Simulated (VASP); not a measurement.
# Al5As (F-43m) in VASP: further runs

Al5As is run at these levels: PBE; tasks: single point, relaxation of cell and atoms.

Program: VASP 6.6.1. These are calculated values, not measurements. Logs are shortened: lines on timing, memory, paths and dates and some standing lists are left out, and cuts for length are marked.

## 1. The cell of the first run

Symmetry: F-43m, No. 216, cubic system. The conventional cell has a = 7.523 Å, b = 7.523 Å, c = 7.523 Å, α = 90.00°, β = 90.00°, γ = 90.00°. Within 3.5 Å of Al (site symmetry 3m) lie 9 Al at 2.64 to 3.12 Å and 3 As at 3.12 Å. Al (site symmetry -43m) has 12 Al at 3.12 Å and 4 As at 3.26 Å within 4.1 Å. As (site symmetry -43m) has 16 Al at 3.12 to 3.26 Å within 4.1 Å.

The cell was generated, and may not be a known phase.

## 2. Single point, PBE

INCAR reads:

```
SYSTEM = Al5As
PREC = Accurate
ENCUT = 500
EDIFF = 1E-6
ISMEAR = 0
SIGMA = 0.2
LREAL = .FALSE.
LASPH = .TRUE.
NELM = 120
ALGO = Normal
ISIF = 2
LWAVE = .FALSE.
LCHARG = .TRUE.
GGA = PE
LELF = .TRUE.
LVHAR = .TRUE.
NBANDS = 19
GGA_COMPAT = .FALSE.
```

KPOINTS reads:

```
regular mesh
0
G
  4 4 4
  0 0 0
```

POSCAR reads:

```
Al5As
1.0
    0.0000000000      3.7616125748      3.7616125748
    3.7616125748      0.0000000000      3.7616125748
    3.7616125748      3.7616125748      0.0000000000
Al As
5 1
Direct
    0.3759448447      0.8721654658      0.3759448447
    0.3759448447      0.3759448447      0.3759448447
    0.7500000000      0.7500000000      0.7500000000
    0.8721654658      0.3759448447      0.3759448447
    0.3759448447      0.3759448447      0.8721654658
    0.0000000000      0.0000000000      0.0000000000
```

Potentials or basis: VASP PAW PBE potentials, release 64 (Al, As).

Launch:

```console
> cat potpaw_PBE.64/Al/POTCAR potpaw_PBE.64/As/POTCAR > POTCAR
> mpirun -np 1 vasp_std > vasp.out
```

OUTCAR:

```text
SYSTEM = Al5As
   PREC = Accurate
   ENCUT = 500
   EDIFF = 1E-6
   ISMEAR = 0
   LREAL = .FALSE.
   LASPH = .TRUE.
   NELM = 120
   ISIF = 2
   GGA = PE

 ion  position               nearest neighbor table
   1  0.376  0.872  0.376-   2 2.64   4 2.64   5 2.64   5 2.68   2 2.68   4 2.68   3 3.12   3 3.12
                             3 3.12   6 3.12   6 3.12   6 3.12
   2  0.376  0.376  0.376-   1 2.64   4 2.64   5 2.64   5 2.68   1 2.68   4 2.68   3 3.12   3 3.12
                             3 3.12   6 3.12   6 3.12   6 3.12
   3  0.750  0.750  0.750-   1 3.12   5 3.12   4 3.12   5 3.12   1 3.12   4 3.12   2 3.12   2 3.12
                             2 3.12   1 3.12   4 3.12   5 3.12
   4  0.872  0.376  0.376-   1 2.64   2 2.64   5 2.64   2 2.68   5 2.68   1 2.68   3 3.12   3 3.12
                             3 3.12   6 3.12   6 3.12   6 3.12
   5  0.376  0.376  0.872-   1 2.64   2 2.64   4 2.64   2 2.68   1 2.68   4 2.68   3 3.12   3 3.12
                             3 3.12   6 3.12   6 3.12   6 3.12
   6  0.000  0.000  0.000-   1 3.12   4 3.12   5 3.12   2 3.12   2 3.12   2 3.12   1 3.12   4 3.12
                             5 3.12   1 3.12   4 3.12   5 3.12

  LATTYP: Found a face centered cubic cell.
 ALAT       =     7.5232251496

  Lattice vectors:

 A1 = (   0.0000000000,   3.7616125748,   3.7616125748)
 A2 = (   3.7616125748,   0.0000000000,   3.7616125748)
 A3 = (   3.7616125748,   3.7616125748,   0.0000000000)

Analysis of symmetry for initial positions (statically):
=====================================================================
 Subroutine PRICEL returns:
 Original cell was already a primitive cell.

 Routine SETGRP: Setting up the symmetry group for a
 face centered cubic supercell.

 Subroutine GETGRP returns: Found 24 space group operations
 (whereof 24 operations were pure point group operations)
 out of a pool of 48 trial point group operations.

The static configuration has the point symmetry T_d .

Analysis of symmetry for dynamics (positions and initial velocities):
=====================================================================
 Subroutine PRICEL returns:
 Original cell was already a primitive cell.

 Routine SETGRP: Setting up the symmetry group for a
 face centered cubic supercell.

 Subroutine GETGRP returns: Found 24 space group operations
 (whereof 24 operations were pure point group operations)
 out of a pool of 48 trial point group operations.

The dynamic configuration has the point symmetry T_d .

 Subroutine INISYM returns: Found 24 space group operations
 (whereof 24 operations are pure point group operations),
 and found     1 'primitive' translations

----------------------------------------------------------------------------------------

                                     Primitive cell

  volume of cell :     106.4516

  direct lattice vectors                    reciprocal lattice vectors
     0.000000000  3.761612575  3.761612575    -0.132921716  0.132921716  0.132921716
     3.761612575  0.000000000  3.761612575     0.132921716 -0.132921716  0.132921716
     3.761612575  3.761612575  0.000000000     0.132921716  0.132921716 -0.132921716

  length of vectors
     5.319723520  5.319723520  5.319723520     0.230227166  0.230227166  0.230227166

  position of ions in fractional coordinates (direct lattice)
     0.375944845  0.872165466  0.375944845
     0.375944845  0.375944845  0.375944845
     0.750000000  0.750000000  0.750000000
     0.872165466  0.375944845  0.375944845
     0.375944845  0.375944845  0.872165466
     0.000000000  0.000000000  0.000000000

  ion indices of the primitive-cell ions
   primitive index   ion index
                 1           1
                 2           2
                 3           3
                 4           4
                 5           5
                 6           6

----------------------------------------------------------------------------------------

 KPOINTS: regular mesh

Automatic generation of k-mesh.
 Grid dimensions read from file:
 generate k-points for:    4    4    4

 Generating k-lattice:

  Cartesian coordinates                     Fractional coordinates (reciprocal lattice)
    -0.033230429  0.033230429  0.033230429     0.250000000  0.000000000  0.000000000
     0.033230429 -0.033230429  0.033230429     0.000000000  0.250000000  0.000000000
     0.033230429  0.033230429 -0.033230429     0.000000000  0.000000000  0.250000000

  Length of vectors
     0.057556792  0.057556792  0.057556792

  Shift w.r.t. Gamma in fractional coordinates (k-lattice)
     0.000000000  0.000000000  0.000000000

 Subroutine IBZKPT returns following result:
 ===========================================

 Found      8 irreducible k-points:

 Following reciprocal coordinates:
            Coordinates               Weight
  0.000000  0.000000  0.000000      1.000000
  0.250000  0.000000  0.000000      8.000000
  0.500000  0.000000  0.000000      4.000000
  0.250000  0.250000  0.000000      6.000000
  0.500000  0.250000  0.000000     24.000000
 -0.250000  0.250000  0.000000     12.000000
  0.500000  0.500000  0.000000      3.000000
 -0.250000  0.500000  0.250000      6.000000
   k-points           NKPTS =      8   k-points in BZ     NKDIM =      8   number of bands    NBANDS=     19
   number of dos      NEDOS =    301   number of ions     NIONS =      6
   total plane-waves  NPLWV =  64000
   dimension x,y,z NGX =    40 NGY =   40 NGZ =   40
   dimension x,y,z NGXF=    80 NGYF=   80 NGZF=   80
   ions per type =               5   1
   NGX,Y,Z   is equivalent  to a cutoff of  12.50, 12.50, 12.50 a.u.
   NGXF,Y,Z  is equivalent  to a cutoff of  25.00, 25.00, 25.00 a.u.
 SYSTEM =  Al5As
   PREC   = accura    normal or accurate (medium, high low for compatibility)
   ISTART =      0    job   : 0-new  1-cont  2-samecut
   ICHARG =      2    charge: 1-file 2-atom 10-const
   ISPIN  =      1    spin polarized calculation?
   LNONCOLLINEAR =      F non collinear calculations
   LSORBIT =      F    spin-orbit coupling
   LASPH  =      T    aspherical Exc in radial PAW
   ENCUT  =  500.0 eV  36.75 Ry    6.06 a.u.   9.70  9.70  9.70*2*pi/ulx,y,z
   NELM   =    120;   NELMIN=  2; NELMDL= -5     # of ELM steps
   EDIFF  = 0.1E-05   stopping-criterion for ELM
   LREAL  =      F    real-space projection
   EDIFFG = 0.1E-04   stopping-criterion for IOM
   NSW    =      0    number of steps for IOM
   IBRION =     -1    ionic relax: 0-MD 1-quasi-New 2-CG
   NFREE  =      0    steps in history (QN), initial steepest desc. (CG)
   ISIF   =      2    stress and relaxation
   ISYM   =      2    0-nonsym 1-usesym 2-fastsym
   POTIM  = 0.5000    time-step for ionic-motion
   TEBEG  =    0.0;   TEEND  =   0.0 temperature during run
   PSTRESS=    0.0 pullay stress
   NELECT =      20.0000    total number of electrons
   NUPDOWN=      -1.0000    fix difference up-down
   EMIN   =  10.00;   EMAX   =-10.00  energy-range for DOS
   EFERMI =   0.00;   METHOD = LEGACY
   ISMEAR =     0;   SIGMA  =   0.20  broadening in eV -4-tet -1-fermi 0-gaus
   EFERMI_NEDOS =   21; number of points for ismear=-14 and -15
   IALGO  =     38    algorithm
   IMIX   =      4    mixing-type and parameters
     AMIX     =   0.40;   BMIX     =  1.00
     AMIX_MAG =   1.60;   BMIX_MAG =  1.00
  volume/ion in A,a.u.               =      17.74       119.73
  Fermi-wavevector in a.u.,A,eV,Ry     =   0.937636  1.771874 11.961706  0.879161
  Thomas-Fermi vector in A             =   2.064767
   LORBIT       =      0    0 simple, 1 ext, 2 COOP (PROOUT), +10 PAW based schemes
   GGA     = PE    functional components
   LHFCALC =     F    Hartree Fock is set to
   AEXX    =    0.0000 exact exchange contribution
   IVDW    =     0    specifies the selected vdW correction
   LEPSILON=     F    determine dielectric tensor
   LRPA    =     F    only Hartree local field effects (RPA)
 non-spin polarized calculation
 Gauss-broadening in eV      SIGMA  =   0.20
  energy-cutoff  :      500.00
  volume of cell :      106.45
 maximum number of plane-waves:      2733
 NGX is ok and might be reduce to    40
   NGX = 19   NGY = 19   NGZ = 19

 number of electron      20.0000000 magnetization

 Free energy of the ion-electron system (eV)
  ---------------------------------------------------
  ext. energy  EPLUGINS =         0.00000000
  ---------------------------------------------------
  free energy    TOTEN  =       -21.89307684 eV

  energy without entropy =      -21.80312392  energy(sigma->0) =      -21.84810038

 E-fermi :   7.3096     XC(G=0): -10.1077

 val. band max:        7.2473996783   @ k =   0.5000   0.2500   0.0000
 cond. band min:       7.3125605904   @ k =   0.2500   0.2500   0.0000
 fundamental gap:      0.0651609122
 Fermi energy:         7.3095888103

 k-point     1 :       0.0000    0.0000    0.0000
  band No.  band energies     occupation
      1      -5.0814      2.00000
      2      -0.4627      2.00000
      3       2.9064      2.00000
      4       3.3693      2.00000
      5       3.3693      2.00000
      6       3.3693      2.00000
[... 11 lines left out ...]
     18      13.3953      0.00000
     19      15.2110      0.00000

 k-point     2 :       0.2500    0.0000    0.0000
  band No.  band energies     occupation
      1      -4.7378      2.00000
      2      -1.1155      2.00000
      3       1.4347      2.00000
      4       3.0001      2.00000
      5       3.0001      2.00000
      6       3.0680      2.00000
[... 11 lines left out ...]
     18      11.7500      0.00000
     19      14.7427      0.00000

 k-point     3 :       0.5000    0.0000    0.0000
  band No.  band energies     occupation
      1      -4.2152      2.00000
      2      -2.0028      2.00000
      3       0.8376      2.00000
      4       2.6141      2.00000
      5       2.9403      2.00000
      6       2.9403      2.00000
[... 82 lines left out ...]
      1      -3.9872      2.00000
      2      -1.2308      2.00000
      3      -0.4159      2.00000
      4       1.4157      2.00000
      5       1.4157      2.00000
      6       1.6050      2.00000
[... 11 lines left out ...]
     18      10.9237      0.00000
     19      11.5386      0.00000

 k-point     8 :      -0.2500    0.5000    0.2500
  band No.  band energies     occupation
      1      -3.9463      2.00000
      2      -0.9318      2.00000
      3      -0.8981      2.00000
      4      -0.0192      2.00000
      5       3.4818      2.00000
      6       3.6072      2.00000
[... 11 lines left out ...]
     18      13.0433      0.00000
     19      13.4418      0.00000

------------------------ aborting loop because EDIFF is reached ----------------------------------------

  FORCE on cell =-STRESS in cart. coord.  units (eV):
  Direction    XX          YY          ZZ          XY          YZ          ZX
  --------------------------------------------------------------------------------------
  -------------------------------------------------------------------------------------
  Total        0.1671012      0.1671012      0.1671012     -0.0000000      0.0000000     -0.0000000
  in kB        2.5149999      2.5149999      2.5149999     -0.0000000      0.0000000     -0.0000000
  external PRESSURE =       2.5149999 kB  Pullay stress =       0.0000000 kB

 VOLUME and BASIS-vectors are now :
 -----------------------------------------------------------------------------
  energy-cutoff  :      500.00
  volume of cell :      106.45
      direct lattice vectors                 reciprocal lattice vectors
     0.000000000  3.761612575  3.761612575    -0.132921716  0.132921716  0.132921716
     3.761612575  0.000000000  3.761612575     0.132921716 -0.132921716  0.132921716
     3.761612575  3.761612575  0.000000000     0.132921716  0.132921716 -0.132921716

 POSITION                                       TOTAL-FORCE (eV/Angst)
 -----------------------------------------------------------------------------------
      4.69491      2.82832      4.69491         0.011328     -0.011328      0.011328
      2.82832      2.82832      2.82832        -0.011328     -0.011328     -0.011328
      5.64242      5.64242      5.64242         0.000000      0.000000      0.000000
      2.82832      4.69491      4.69491        -0.011328      0.011328      0.011328
      4.69491      4.69491      2.82832         0.011328      0.011328     -0.011328
      0.00000      0.00000      0.00000         0.000000      0.000000      0.000000
 -----------------------------------------------------------------------------------
    total drift:                               -0.000000     -0.000000     -0.000000

  FREE ENERGIE OF THE ION-ELECTRON SYSTEM (eV)
  ---------------------------------------------------
  free  energy   TOTEN  =       -21.8930768378 eV

  energy  without entropy=      -21.8031239240  energy(sigma->0) =      -21.84810038
```

Wall time 21 s (1 thread of Intel Xeon (Emerald Rapids), shared host); peak memory 0.22 GiB.

Results:

```
Free energy            : -21.8931 eV
Pressure               : 0.3 GPa
Largest force          : 0.020 eV/Å
Band gap on the k mesh : zero (bands 10 and 11 overlap by 2.33 eV)
```

Forces on the atoms (eV/Å):
```
Al   0.011 -0.011  0.011
Al  -0.011 -0.011 -0.011
Al   0.000  0.000  0.000
Al  -0.011  0.011  0.011
Al   0.011  0.011 -0.011
As   0.000  0.000  0.000
```

Caveat: the k points lie up to 0.36 Å⁻¹ apart, too coarse for converged energies and pressures of a metal.

## 3. Relaxation of cell and atoms, PBE

This run uses another cell than the first one, of 16.01 Å³/atom.

INCAR reads:

```
SYSTEM = Al5As
PREC = Accurate ; ENCUT = 500
EDIFF = 1E-7 ; ISMEAR = 0
SIGMA = 0.2 ; LREAL = .False.
LASPH = .True. ; NELM = 120
ALGO = Normal ; ISIF = 3
LWAVE = .False. ; LCHARG = .False.
GGA = PE ; IBRION = 2
NSW = 36 ; EDIFFG = -0.08
GGA_COMPAT = .False. ; NELMIN = 4
```

KPOINTS reads:

```
Automatic mesh
0
Gamma
  4 4 4
  0 0 0
```

POSCAR reads:

```
Al5As
1.0
    0.0000000000      3.6353185200      3.6353185200
    3.6353185200      0.0000000000      3.6353185200
    3.6353185200      3.6353185200      0.0000000000
Al As
5 1
Direct
    0.3760471500      0.8718585400      0.3760471500
    0.3760471500      0.3760471500      0.3760471500
    0.7500000000      0.7500000000      0.7500000000
    0.8718585400      0.3760471500      0.3760471500
    0.3760471500      0.3760471500      0.8718585400
    0.0000000000      0.0000000000      0.0000000000
```

Potentials or basis: VASP PAW PBE potentials, release 64 (Al, As).

Launch:

```console
> cat potpaw_PBE.64/Al/POTCAR potpaw_PBE.64/As/POTCAR > POTCAR
> mpirun -np 1 vasp_std > vasp.out
```

It took 34 s on 1 thread of Intel Xeon 8481C, shared host; peak memory 0.24 GiB.

It converged, with:

- Free energy: -21.8785 eV
- Relaxed volume: 17.83 Å³/atom
- Relaxed cell: a = 5.328 Å, b = 5.328 Å, c = 5.328 Å, α = 60.00°, β = 60.00°, γ = 60.00°
- Space group after relaxing (to 0.1 Å): F-43m (No. 216)
- Energy gained by relaxing: 45.6 meV/atom
- Ionic steps: 3
- Pressure after relaxing: 0.0 GPa
- Largest force after relaxing: 0.008 eV/Å

Forces in eV/Å, atoms in the order of the input:
```
Al  -0.005  0.005 -0.005
Al   0.005  0.005  0.005
Al   0.000  0.000  0.000
Al   0.005 -0.005 -0.005
Al  -0.005 -0.005  0.005
As   0.000  0.000  0.000
```

Step by step:
```tsv
step	energy change (eV)	largest force (eV/Å)	pressure (GPa)	volume (Å³)
1	0.0000	0.0622	8.87	96.09
2	-0.2669	0.0112	-1.08	108.96
3	-0.2736	0.0080	0.04	106.97
```

Final structure:
```xyz
6
Lattice="0.0000 3.7678 3.7678 3.7678 0.0000 3.7678 3.7678 3.7678 0.0000" Properties=species:S:1:pos:R:3 pbc="T T T"
Al    4.7033    2.8322    4.7033
Al    2.8322    2.8322    2.8322
Al    5.6516    5.6516    5.6516
Al    2.8322    4.7033    4.7033
Al    4.7033    4.7033    2.8322
As    0.0000    0.0000    0.0000
```

Levels at points of the mesh, in eV from the Fermi level:
```
           k point  band 8  band 9  band 10  band 11  band 12  band 13
(0.00, 0.00, 0.00)   -2.79   -2.79    -2.12    -1.10    -1.10    -1.10
(0.50, 0.00, 0.00)   -3.62   -0.74     0.12     0.64     0.64     1.39
(0.50, 0.50, 0.00)    0.14    0.33     0.33     1.91     1.96     2.02
```

Caveat: the k points lie up to 0.36 Å⁻¹ apart in the final cell; the highest band isn't always empty, so the run may have too few bands.

## 4. Relaxation of cell and atoms, PBE

This run uses another cell than the first one, of 17.21 Å³/atom.

INCAR reads:

```
SYSTEM = Al5As
ALGO     = Normal         ! electronic algorithm
EDIFF    = 1E-7           ! SCF threshold, eV
EDIFFG   = -0.08          ! ionic threshold
ENCUT    = 500            ! plane-wave cutoff, eV
GGA      = PE             ! functional
GGA_COMPAT= .False.      
IBRION   = 2              ! ionic algorithm
ISIF     = 3              ! what is computed and relaxed
ISMEAR   = 0              ! smearing method
LASPH    = .True.         ! aspherical terms in the spheres
LCHARG   = .False.        ! write CHGCAR
LREAL    = .False.        ! projectors in reciprocal space
LWAVE    = .False.        ! write WAVECAR
NELM     = 120            ! most SCF steps
NELMIN   = 4            
NSW      = 36             ! ionic steps
PREC     = Accurate       ! precision mode
SIGMA    = 0.2            ! smearing width, eV
```

KPOINTS reads:

```
k-points
0
Gamma
  4 4 4
  0 0 0
```

POSCAR reads:

```
Al5As
1.0
    0.0000000000      3.7238932200      3.7238932200
    3.7238932200      0.0000000000      3.7238932200
    3.7238932200      3.7238932200      0.0000000000
Al As
5 1
Direct
    0.2500000000      0.2500000000      0.2500000000
    0.6242626200      0.1272121400      0.6242626200
    0.6242626200      0.6242626200      0.1272121400
    0.6242626200      0.6242626200      0.6242626200
    0.1272121400      0.6242626200      0.6242626200
    0.0000000000      0.0000000000      0.0000000000
```

Launch:

```console
> cat potpaw_PBE.64/Al/POTCAR potpaw_PBE.64/As/POTCAR > POTCAR
> mpirun -np 1 vasp_std > vasp.out
```

It took 34 s on 1 thread of Intel Xeon (Emerald Rapids), shared host; peak memory 0.24 GiB.

It converged, with:

```
Free energy                           : -21.8788 eV
Relaxed volume                        : 17.89 Å³/atom
Relaxed cell                          : a = 5.334 Å, b = 5.334 Å, c = 5.334 Å, α = 60.00°, β = 60.00°, γ = 60.00°
Space group after relaxing (to 0.1 Å) : F-43m (No. 216)
Energy gained by relaxing             : 4.7 meV/atom
Ionic steps                           : 2
Pressure after relaxing               : -0.2 GPa
Largest force after relaxing          : 0.014 eV/Å
```

Forces in eV/Å, atoms in the order of the input:
```
Al   0.000  0.000  0.000
Al  -0.008  0.008 -0.008
Al  -0.008 -0.008  0.008
Al   0.008  0.008  0.008
Al   0.008 -0.008 -0.008
As   0.000  0.000  0.000
```

Step by step:
```tsv
step	energy change (eV)	largest force (eV/Å)	pressure (GPa)	volume (Å³)
1	0.0000	0.0487	2.48	103.28
2	-0.0280	0.0143	-0.16	107.31
```

Final structure:
```
CELL_PARAMETERS angstrom
0.00000 3.77170 3.77170
3.77170 0.00000 3.77170
3.77170 3.77170 0.00000
ATOMIC_POSITIONS crystal
Al 0.25000 0.25000 0.25000
Al 0.62408 0.12776 0.62408
Al 0.62408 0.62408 0.12776
Al 0.62408 0.62408 0.62408
Al 0.12776 0.62408 0.62408
As 0.00000 0.00000 0.00000
```

Levels at points of the mesh, in eV from the Fermi level:
```csv
k point,band 7,band 8,band 9,band 10,band 11,band 12,band 13,band 14
"(0.00, 0.00, 0.00)",-2.78,-2.78,-2.78,-2.12,-1.10,-1.10,-1.10,-0.45
"(0.50, 0.00, 0.00)",-3.61,-3.61,-0.73,0.11,0.64,0.64,1.40,1.40
"(0.50, 0.50, 0.00)",-0.78,0.15,0.33,0.33,1.91,1.96,2.02,2.02
```

Caveat: the k points lie up to 0.36 Å⁻¹ apart in the final cell; the highest band isn't always empty, so the run may have too few bands.

[end of part 1 of 2]

The gap in the log of VASP goes by the Fermi energy; the results here count the filled bands.

Checking the settings:

There is a warning in the output of some of the VASP runs behind these results:

```
Your highest band is occupied at some k-points! Unless you are
performing a calculation for an insulator or semiconductor, without
unoccupied bands, you have included TOO FEW BANDS!! Please increase
the parameter NBANDS in file INCAR to ensure that the highest band
is unoccupied at all k-points. It is always recommended to include
a few unoccupied bands to accelerate the convergence of
molecular-dynamics runs (even for insulators or semiconductors),
since the presence of unoccupied bands improves wavefunction
prediction and helps to suppress 'band-crossings'.
```

With so few bands the highest one wasn't always empty. A run without an empty band can't tell whether further states should be occupied, and if they should, its results are off.

Each run in the table below was done again with the change shown and all else as before. The warning no longer appears. No other runs are compared here.

| run | change | quantity | first run | second run |
| --- | --- | --- | --- | --- |
| Al5As, PBE, 4×4×4 mesh, input cell of 16.01 Å³ per atom | NBANDS default → 20 | energy per atom, σ → 0 (eV) | -3.6389 | -3.6413 |
| Al5As, PBE, 4×4×4 mesh, input cell of 17.21 Å³ per atom | NBANDS default → 20 | energy per atom, σ → 0 (eV) | -3.6390 | -3.6413 |

As far as this setting goes, the second runs' values are the better ones. But at least one second run ends far from its input cell, whose plane waves it kept, so it should be relaxed again from there. The other settings and the input cells are as before, and weren't tested. What the text above works out from the first values needs another look.

All runs used VASP 6.6.1, the later ones in a build with local bug fixes that don't change this comparison. The second runs took 24 s to 46 s each on one core of an Intel Xeon, on a shared host.
